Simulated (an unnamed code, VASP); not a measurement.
**W2N in two plane-wave programs**

One calculation is typed for both programs; each brings its own data sets. How far apart do they land? The cell is taken from a series of runs on this material, whose earlier steps may have relaxed, scaled, displaced or heated it; both programs get it as it stands.

Main program and level: unnamed code; plane waves, with VASP 6.6.1 beside it; PBE.

**1. The starting structure**

The cell holds 3 atoms: 1 N and 2 W. Its edges and angles: a = 2.807 Å, b = 2.807 Å, c = 29.624 Å, α = 90.0°, β = 90.0°, γ = 120.0°. Vacuum lies along c.

Structure file:

```
N W
1.0
     2.80747    0.00000    0.00000
    -1.40374    2.43134    0.00000
     0.00000    0.00000   29.62371
N W
1 2
Cartesian
  0.0000 0.0000 10.0000
  0.0000 1.6209 11.4332
  1.4037 0.8104 8.5668
```

**2. VASP: zone-centre phonons, PBE**

Second derivatives magnify differences that forces hide, and they need a tight electronic threshold.

Lines of VASP's logs that name or quote its potential files are left out.

INCAR reads:

```
SYSTEM = W2N
PREC = Accurate
ENCUT = 600
EDIFF = 1E-08
NELM = 120
ISMEAR = 1
SIGMA = 0.2
LREAL = .FALSE.
ALGO = Normal
GGA = PE
NBANDS = 14
LASPH = .TRUE.
LORBIT = 11
LWAVE = .FALSE.
LCHARG = .FALSE.
ISIF = 2
LDIPOL = .TRUE.
IDIPOL = 3
DIPOL = 0.5 0.5 0.338
LVHAR = .TRUE.
IBRION = 8
GGA_COMPAT = .FALSE.
NELMDL = -8
KPAR = 2
```

POSCAR reads:

```
W2N
1.0
    2.8074703605      0.0000000000      0.0000000000
   -1.4037351803      2.4313406526      0.0000000000
    0.0000000000      0.0000000000     29.6237063742
N W
1 2
Direct
    0.0000000000      0.0000000000      0.3375674831
    0.3333333333      0.6666666667      0.3859490360
    0.6666666667      0.3333333333      0.2891859302
```

KPOINTS reads:

```
Automatic mesh
0
Gamma
18 18 1
0 0 0
```

PAW data sets: N and W (PBE family, release 64).

Run with:

```console
$ mpirun -np 2 vasp_std
```

Numbers of over 12 decimals in the logs are rounded to 6 here.

The program printed:

```text
[banner, memory and clock lines left out]
running    2 mpi-ranks, on    1 nodes
 distrk:  each k-point on    1 cores,    2 groups
 distr:  one band on    1 cores,    1 groups

 POSCAR found type information on POSCAR N W
 POSCAR found :  2 types and       3 ions
 LDA part: xc-table for (Slater+PW92), standard interpolation
 POSCAR, INCAR and KPOINTS ok, starting setup
 FFT: planning ... GRIDC
 FFT: planning ... GRID_SOFT
 FFT: planning ... GRID
 WAVECAR not read
 entering main loop
       N       E                     dE             d eps       ncg     rms          rms(c)
DAV:   1     0.127558195597E+03    0.12756E+03   -0.59294E+03  1036   0.956E+02
DAV:   2    -0.176438812133E+02   -0.14520E+03   -0.13795E+03  1860   0.195E+02
DAV:   3    -0.345480563736E+02   -0.16904E+02   -0.16523E+02  1480   0.821E+01
DAV:   4    -0.351300906583E+02   -0.58203E+00   -0.56622E+00  1538   0.171E+01
DAV:   5    -0.351462570410E+02   -0.16166E-01   -0.16129E-01  1466   0.236E+00
DAV:   6    -0.351468980750E+02   -0.64103E-03   -0.64084E-03  1604   0.373E-01
DAV:   7    -0.351469100819E+02   -0.12007E-04   -0.12007E-04  1502   0.445E-02
DAV:   8    -0.351469103755E+02   -0.29356E-06   -0.29346E-06  1614   0.519E-03    0.323E+01
DAV:   9    -0.319579215748E+02    0.31890E+01   -0.15049E+01  1534   0.278E+01    0.126E+01
DAV:  10    -0.315882479553E+02    0.36967E+00   -0.25044E+00  1418   0.128E+01    0.733E+00
DAV:  11    -0.314877313849E+02    0.10052E+00   -0.50517E-01  1478   0.583E+00    0.107E+00
DAV:  12    -0.314785636847E+02    0.91677E-02   -0.45543E-02  1330   0.163E+00    0.623E-01
DAV:  13    -0.314778462570E+02    0.71743E-03   -0.41342E-03  1398   0.468E-01    0.833E-02
DAV:  14    -0.314777199624E+02    0.12629E-03   -0.26334E-04  1374   0.138E-01    0.347E-02
[...]
DAV:  22    -0.314778035162E+02   -0.58235E-05   -0.27010E-07  1152   0.145E-03    0.276E-04
DAV:  23    -0.314778064026E+02   -0.28864E-05   -0.71813E-08  1050   0.715E-04    0.102E-04
DAV:  24    -0.314778076866E+02   -0.12840E-05   -0.35081E-08  1018   0.460E-04    0.751E-05
DAV:  25    -0.314778081259E+02   -0.43924E-06   -0.77213E-09   910   0.280E-04    0.136E-04
DAV:  26    -0.314778082390E+02   -0.11316E-06   -0.14361E-09   790   0.149E-04    0.653E-05
DAV:  27    -0.314778082678E+02   -0.28760E-07   -0.40000E-10   638   0.956E-05    0.102E-05
DAV:  28    -0.314778082918E+02   -0.24044E-07   -0.29555E-10   686   0.573E-05    0.731E-06
DAV:  29    -0.314778082963E+02   -0.44527E-08   -0.29482E-11   572   0.283E-05
   1 F= -.31477808E+02 E0= -.31478267E+02  d E =0.137501E-02
 Linear response reoptimize wavefunctions to high precision
DAV:   1    -0.314778082985E+02   -0.21926E-08   -0.14408E-12   794   0.166E-05
DAV:   2    -0.314778082985E+02    0.10004E-10    0.19228E-11   578   0.650E-06
 Linear response DOF=           4
 Linear response progress:
  Degree of freedom:   1/  4
       N       E                     dE             d eps       ncg     rms          rms(c)
RMM:   1    -0.224175792004E+00   -0.22418E+00    0.20261E-01  5782   0.317E+00
RMM:   2    -0.225339900040E+00   -0.11641E-02   -0.99625E-03  4140   0.687E-01    0.253E-01
RMM:   3    -0.226483499079E+00   -0.11436E-02   -0.12948E-03  4260   0.207E-01    0.138E-01
RMM:   4    -0.228129194313E+00   -0.16457E-02   -0.56704E-04  3920   0.154E-01    0.267E-02
RMM:   5    -0.228073432300E+00    0.55762E-04   -0.40322E-05  4632   0.411E-02    0.430E-03
RMM:   6    -0.228021725402E+00    0.51707E-04   -0.26514E-06  4604   0.874E-03    0.955E-04
RMM:   7    -0.228011270789E+00    0.10455E-04    0.87205E-08  4784   0.184E-03    0.415E-04
RMM:   8    -0.228010049003E+00    0.12218E-05   -0.68456E-08  4817   0.547E-04    0.129E-04
RMM:   9    -0.228010412326E+00   -0.36332E-06   -0.20125E-07  4896   0.208E-04    0.518E-05
RMM:  10    -0.228010315928E+00    0.96398E-07   -0.12462E-07  5002   0.741E-05    0.125E-05
RMM:  11    -0.228010257994E+00    0.57934E-07   -0.17433E-08  4719   0.387E-05    0.502E-06
RMM:  12    -0.228010322166E+00   -0.64172E-07   -0.15343E-08  4798   0.246E-05    0.135E-06
RMM:  13    -0.228010326266E+00   -0.41006E-08    0.12214E-09  4869   0.179E-05    0.927E-07
 first order change of Fermi-energy   0.12056E-01
 force on displaced ion       1 direction 1 :  -4.527   0.000   0.000
 Linear response progress:
  Degree of freedom:   2/  4
       N       E                     dE             d eps       ncg     rms          rms(c)
RMM:   1    -0.285147332166E+00   -0.28515E+00    0.16273E-01  2671   0.358E+00
RMM:   2    -0.291940662181E+00   -0.67933E-02   -0.13643E-02  1639   0.912E-01    0.922E-01
RMM:   3    -0.545892490558E+00   -0.25395E+00   -0.23373E-01  2260   0.188E+00    0.239E+00
RMM:   4    -0.269307673368E+00    0.27658E+00   -0.13911E-01  2132   0.155E+00    0.386E-01
RMM:   5    -0.269960675178E+00   -0.65300E-03   -0.32676E-03  1720   0.307E-01    0.138E-01
RMM:   6    -0.269862184164E+00    0.98491E-04   -0.30527E-04  1627   0.960E-02    0.183E-02
RMM:   7    -0.269722341579E+00    0.13984E-03   -0.27606E-05  1810   0.221E-02    0.872E-03
RMM:   8    -0.269697071304E+00    0.25270E-04   -0.12742E-06  1777   0.905E-03    0.386E-03
RMM:   9    -0.269715415003E+00   -0.18344E-04    0.64980E-06  1928   0.376E-03    0.155E-03
RMM:  10    -0.269740548130E+00   -0.25133E-04   -0.11080E-06  1760   0.364E-03    0.737E-04
RMM:  11    -0.269750058274E+00   -0.95101E-05    0.13957E-06  1908   0.207E-03    0.503E-04
RMM:  12    -0.269751484921E+00   -0.14266E-05   -0.73588E-07  1925   0.170E-03    0.237E-04
RMM:  13    -0.269748588090E+00    0.28968E-05   -0.33009E-07  1919   0.101E-03    0.219E-04
RMM:  14    -0.269747115505E+00    0.14726E-05   -0.53684E-07  1895   0.565E-04    0.780E-05
RMM:  15    -0.269745459819E+00    0.16557E-05   -0.42129E-08  1891   0.389E-04    0.366E-05
RMM:  16    -0.269744435716E+00    0.10241E-05   -0.75537E-08  1874   0.209E-04    0.266E-05
RMM:  17    -0.269744089547E+00    0.34617E-06    0.18300E-07  1833   0.108E-04    0.573E-06
RMM:  18    -0.269744092723E+00   -0.31763E-08    0.44584E-08  1887   0.627E-05    0.976E-06
 first order change of Fermi-energy  -0.22513E-01
 force on displaced ion       1 direction 3 :   0.000   0.000 -14.683
 Linear response progress:
  Degree of freedom:   3/  4
       N       E                     dE             d eps       ncg     rms          rms(c)
RMM:   1    -0.109903473240E+00   -0.10990E+00   -0.98949E-02  7698   0.202E+00
RMM:   2    -0.107153244880E+00    0.27502E-02   -0.43032E-03  7062   0.425E-01    0.198E-01
RMM:   3    -0.106084228499E+00    0.10690E-02   -0.63575E-04  7535   0.134E-01    0.117E-01
RMM:   4    -0.105472839355E+00    0.61139E-03   -0.64326E-04  7432   0.152E-01    0.188E-02
RMM:   5    -0.105490256925E+00   -0.17418E-04   -0.37181E-05  8427   0.222E-02    0.806E-03
RMM:   6    -0.105489388193E+00    0.86873E-06   -0.45114E-06  8208   0.898E-03    0.475E-03
RMM:   7    -0.105489273575E+00    0.11462E-06   -0.21005E-06  7980   0.365E-03    0.912E-04
RMM:   8    -0.105488252649E+00    0.10209E-05    0.31468E-07  8870   0.132E-03    0.197E-04
RMM:   9    -0.105487919752E+00    0.33290E-06    0.40555E-08  8949   0.338E-04    0.871E-05
RMM:  10    -0.105487775929E+00    0.14382E-06    0.13260E-09  8774   0.141E-04    0.224E-05
RMM:  11    -0.105487773910E+00    0.20188E-08   -0.19840E-08  9176   0.576E-05    0.635E-06
 first order change of Fermi-energy   0.17478E-03
 force on displaced ion       2 direction 1 :  -3.825   0.001   0.001
 Linear response progress:
  Degree of freedom:   4/  4
       N       E                     dE             d eps       ncg     rms          rms(c)
RMM:   1    -0.186243228922E+00   -0.18624E+00   -0.10251E-02  2743   0.284E+00
RMM:   2    -0.180832784898E+00    0.54104E-02   -0.13443E-02  1667   0.103E+00    0.886E-01
RMM:   3    -0.539377569174E+00   -0.35854E+00   -0.31937E-01  2322   0.225E+00    0.295E+00
RMM:   4    -0.148650338648E+00    0.39073E+00   -0.16094E-01  2067   0.168E+00    0.327E-01
RMM:   5    -0.148107590898E+00    0.54275E-03   -0.40110E-03  1837   0.316E-01    0.760E-02
RMM:   6    -0.148332677023E+00   -0.22509E-03   -0.20098E-04  1798   0.729E-02    0.273E-02
RMM:   7    -0.148429920638E+00   -0.97244E-04   -0.24527E-05  1840   0.262E-02    0.133E-02
RMM:   8    -0.148485006885E+00   -0.55086E-04   -0.45396E-06  1911   0.105E-02    0.482E-03
RMM:   9    -0.148524511812E+00   -0.39505E-04   -0.86998E-06  1936   0.496E-03    0.252E-03
RMM:  10    -0.148576592819E+00   -0.52081E-04   -0.39940E-06  1843   0.458E-03    0.100E-03
RMM:  11    -0.148584070206E+00   -0.74774E-05    0.82026E-06  1924   0.235E-03    0.499E-04
RMM:  12    -0.148599248697E+00   -0.15178E-04    0.35834E-06  1868   0.213E-03    0.268E-04
RMM:  13    -0.148598061533E+00    0.11872E-05    0.32185E-07  1919   0.108E-03    0.163E-04
RMM:  14    -0.148595530423E+00    0.25311E-05   -0.32069E-06  1906   0.961E-04    0.772E-05
[...]
RMM:  18    -0.148592218991E+00    0.12465E-06    0.16028E-07  1846   0.882E-05    0.960E-06
RMM:  19    -0.148592258014E+00   -0.39023E-07   -0.26413E-08  1877   0.452E-05    0.837E-06
RMM:  20    -0.148592366434E+00   -0.10842E-06   -0.10275E-07  1857   0.314E-05    0.660E-06
RMM:  21    -0.148592585495E+00   -0.21906E-06   -0.10271E-08  1754   0.234E-05    0.459E-06
RMM:  22    -0.148592797686E+00   -0.21219E-06   -0.21159E-08  1721   0.210E-05    0.211E-06
RMM:  23    -0.148592854901E+00   -0.57215E-07   -0.43409E-09  1805   0.152E-05    0.761E-07
RMM:  24    -0.148592886483E+00   -0.31582E-07   -0.49577E-09  1665   0.134E-05    0.231E-07
RMM:  25    -0.148592885726E+00    0.75742E-09   -0.60966E-09   980   0.120E-05    0.131E-07
 first order change of Fermi-energy  -0.51682E+00
 force on displaced ion       2 direction 3 :   0.000   0.000 -13.086
 Linear response finished
```

Hardware: 2 MPI ranks of Intel Xeon Platinum 8488C (Sapphire Rapids), shared host.

OUTCAR, selected parts (step 2):

```text
ion  position               nearest neighbor table
   1  0.000  0.000  0.338-   2 2.16   3 2.16   2 2.16   3 2.16   2 2.16   3 2.16
   2  0.333  0.667  0.386-   1 2.16   1 2.16   1 2.16   3 3.29   3 3.29   3 3.29
   3  0.667  0.333  0.289-   1 2.16   1 2.16   1 2.16   2 3.29   2 3.29   2 3.29

  LATTYP: Found a hexagonal cell.
 ALAT       =     2.8074703605
 C/A-ratio  =    10.5517432316

 Subroutine GETGRP returns: Found 12 space group operations
 (whereof  6 operations were pure point group operations)

The static configuration has the point symmetry C_3v.
 The point group associated with its full space group is D_3d.

 Found     37 irreducible k-points:

   k-points           NKPTS =     37   k-points in BZ     NKDIM =     37   number of bands    NBANDS=     14

   dimension x,y,z NGX =    24 NGY =   24 NGZ =  240
   dimension x,y,z NGXF=    48 NGYF=   48 NGZF=  480

   ENCUT  =  600.0 eV  44.10 Ry    6.64 a.u.   5.61  5.61 59.17*2*pi/ulx,y,z

   NELECT =      17.0000    total number of electrons

 k-points in reciprocal lattice and weights: Automatic mesh
   0.00000000  0.00000000  0.00000000       0.003
   0.05555556  0.00000000  0.00000000       0.019
   0.11111111  0.00000000  0.00000000       0.019
   0.16666667  0.00000000  0.00000000       0.019
   0.22222222 -0.00000000  0.00000000       0.019
   0.27777778  0.00000000  0.00000000       0.019
   0.33333333  0.00000000  0.00000000       0.019
   0.38888889 -0.00000000  0.00000000       0.019
   0.44444444 -0.00000000  0.00000000       0.019
[...]
0.33333333  0.27777778  0.00000000       0.037
   0.33333333  0.33333333  0.00000000       0.006

 dipolmoment           0.000000      0.000000     -0.000000 electrons x Angstroem

 average (electrostatic) potential at core
       1 -73.4239       2 -49.0627       3 -49.0627

  Total       -1.8376499     -1.8376499     -0.0949003      0.0000000      0.0000000      0.0000000
  in kB      -14.5603888    -14.5603888     -0.7519307      0.0000000      0.0000000      0.0000000
  external PRESSURE =      -9.9575694 kB  Pullay stress =       0.0000000 kB

  energy-cutoff  :      600.00
  volume of cell :      202.21
      direct lattice vectors                 reciprocal lattice vectors
     2.807470360  0.000000000  0.000000000     0.356192540  0.205647859  0.000000000
    -1.403735180  2.431340653  0.000000000     0.000000000  0.411295718  0.000000000
     0.000000000  0.000000000 29.623706374     0.000000000  0.000000000  0.033756748

 POSITION                                       TOTAL-FORCE (eV/Angst)
 -----------------------------------------------------------------------------------
      0.00000      0.00000     10.00000         0.000000      0.000000     -0.000000
     -0.00000      1.62089     11.43324        -0.000000      0.000000     -0.020876
      1.40374      0.81045      8.56676         0.000000      0.000000      0.020876
 -----------------------------------------------------------------------------------
    total drift:                               -0.000000     -0.000000     -0.000004

 Eigenvectors and eigenvalues of the dynamical matrix
 ----------------------------------------------------

   1 f  =   16.577403 THz   104.158895 2PiTHz  552.962644 cm-1    68.558599 meV
             X         Y         Z           dx          dy          dz
      0.000000  0.000000 10.000000    -0.000000   -0.000000    0.965898
     -0.000000  1.620894 11.433241    -0.000000   -0.000000   -0.183087
      1.403735  0.810447  8.566759     0.000000    0.000000   -0.183087

   2 f  =    9.057312 THz    56.908767 2PiTHz  302.119395 cm-1    37.458014 meV
             X         Y         Z           dx          dy          dz
      0.000000  0.000000 10.000000    -0.452433    0.871023   -0.000000
     -0.000000  1.620894 11.433241     0.062377   -0.120089   -0.000000
      1.403735  0.810447  8.566759     0.062377   -0.120089   -0.000000

   3 f  =    9.057312 THz    56.908767 2PiTHz  302.119395 cm-1    37.458014 meV
             X         Y         Z           dx          dy          dz
      0.000000  0.000000 10.000000    -0.871023   -0.452433    0.000000
     -0.000000  1.620894 11.433241     0.120089    0.062377    0.000000
      1.403735  0.810447  8.566759     0.120089    0.062377    0.000000

   4 f  =    4.195039 THz    26.358205 2PiTHz  139.931426 cm-1    17.349278 meV
             X         Y         Z           dx          dy          dz
      0.000000  0.000000 10.000000     0.000000    0.000000   -0.000000
     -0.000000  1.620894 11.433241    -0.000000   -0.000000   -0.707107
      1.403735  0.810447  8.566759     0.000000    0.000000    0.707107

   5 f  =    2.676805 THz    16.818863 2PiTHz   89.288611 cm-1    11.070372 meV
             X         Y         Z           dx          dy          dz
      0.000000  0.000000 10.000000    -0.000000   -0.000000    0.000000
     -0.000000  1.620894 11.433241     0.325939   -0.627506    0.000000
      1.403735  0.810447  8.566759    -0.325939    0.627506    0.000000

   6 f  =    2.676805 THz    16.818863 2PiTHz   89.288611 cm-1    11.070372 meV
             X         Y         Z           dx          dy          dz
      0.000000  0.000000 10.000000     0.000000    0.000000    0.000000
     -0.000000  1.620894 11.433241    -0.627506   -0.325939    0.000000
      1.403735  0.810447  8.566759     0.627506    0.325939    0.000000

   7 f/i=    0.001352 THz     0.008493 2PiTHz    0.045087 cm-1     0.005590 meV
             X         Y         Z           dx          dy          dz
      0.000000  0.000000 10.000000    -0.187599   -0.037827   -0.000000
     -0.000000  1.620894 11.433241    -0.680344   -0.137183   -0.000000
      1.403735  0.810447  8.566759    -0.680344   -0.137183   -0.000000

   8 f/i=    0.001352 THz     0.008493 2PiTHz    0.045087 cm-1     0.005590 meV
             X         Y         Z           dx          dy          dz
      0.000000  0.000000 10.000000    -0.037827    0.187599    0.000000
     -0.000000  1.620894 11.433241    -0.137183    0.680344    0.000000
      1.403735  0.810447  8.566759    -0.137183    0.680344    0.000000

   9 f/i=    1.148914 THz     7.218840 2PiTHz   38.323647 cm-1     4.751525 meV
             X         Y         Z           dx          dy          dz
      0.000000  0.000000 10.000000     0.000000   -0.000000    0.258924
     -0.000000  1.620894 11.433241     0.000000   -0.000000    0.682993
      1.403735  0.810447  8.566759     0.000000   -0.000000    0.682993

 ELASTIC MODULI CONTR FROM IONIC RELAXATION (kBar)
 Direction    XX          YY          ZZ          XY          YZ          ZX
 --------------------------------------------------------------------------------
 XX        -345.9972   -316.6247   -378.6317      0.0000     28.9610     -0.0000
 YY        -316.6247   -345.9972   -378.6317      0.0000    -28.9610      0.0000
 ZZ        -378.6317   -378.6317   -432.7112      0.0000     -0.0000      0.0000
 XY           0.0000      0.0000      0.0000    -14.6862      0.0000     42.5767
 YZ          28.9610    -28.9610     -0.0000      0.0000    -57.1108      0.0000
 ZX          -0.0000      0.0000      0.0000     42.5767      0.0000   -123.4338
 --------------------------------------------------------------------------------

 vacuum level on the upper side and lower side of the slab         2.591         2.591
```

This run has no spin polarisation, so a moment on W, if there is one, isn't seen. Its electron count is odd, so without a moment it is a metal by construction. Energies printed during the response cycles are not total energies of the cell. The data set W keeps the semicore shell frozen, which is cheaper and a little less accurate.

**A fault in the set-up: the dipole correction in a response run**

The input of VASP's phonon run in step 2 combines linear response (IBRION = 8) with the dipole correction (LDIPOL). VASP doesn't warn of that, but in this version the combination can spoil the modes that move atoms along the normal. The modes show it: a free slab can be moved in any direction at no cost, so three of them must be zero, yet only two lie within 10 cm⁻¹ of zero.

The rerun leaves the dipole correction out. Changes to INCAR:

```diff
-LDIPOL = .TRUE.
-IDIPOL = 3
-DIPOL = 0.5 0.5 0.338
-LVHAR = .TRUE.
-KPAR = 2
+KPAR = 4
```

KPAR shares the k points among the ranks. The runs of the test:

| run | LDIPOL |
| --- | --- |
| first run | on |
| rerun | off |
| finite displacements | on |

The modes in cm⁻¹, with imaginary ones negative and each column sorted, so that a row need not be the same vibration throughout:

| no. | first run | rerun | finite displacements |
| --- | --- | --- | --- |
| 1 | -38.3 | -0.4 | 0.0 |
| 2 | 0.0 | 0.0 | 0.0 |
| 3 | 0.0 | 0.0 | 0.0 |
| 4 | 89.3 | 89.3 | 89.1 |
| 5 | 89.3 | 89.3 | 89.1 |
| 6 | 139.9 | 139.7 | 139.9 |
| 7 | 302.1 | 302.1 | 301.9 |
| 8 | 302.1 | 302.1 | 301.9 |
| 9 | 553.0 | 601.1 | 600.9 |

Finite displacements (IBRION = 6) are an independent check, and do work with the dipole correction. Row by row, the rerun and that check differ by at most 0.4 cm⁻¹. The first run was on 2 MPI ranks of Intel Xeon Platinum 8488C (Sapphire Rapids), shared host. The new runs used another build of VASP 6.6.1, on 4 MPI ranks of AMD EPYC (Zen 3) in a virtual machine, shared host.

Row by row, the first run and the rerun differ most at no. 1 (-38.3 against -0.4 cm⁻¹) and no. 9 (553.0 against 601.1 cm⁻¹). These values supersede the first ones. Other numbers and conclusions above still rest on the first settings, and may be off too.

[end of part 1 of 2]

[Lines on the potential files, build, host, timing and source positions are cut from VASP's logs without a mark.]

[Logs are printed without paths, hosts, clocks, repeated set-up lines and the standing remarks that a program may print on its own settings, such as how far it seeks lower states.]

[Hosts, paths, dates, database ids (printed as entryN), source tags and the programs' standing remarks are cut or masked in the printed files.]

[VASP runs that did not converge can be left out without a line of their own.]
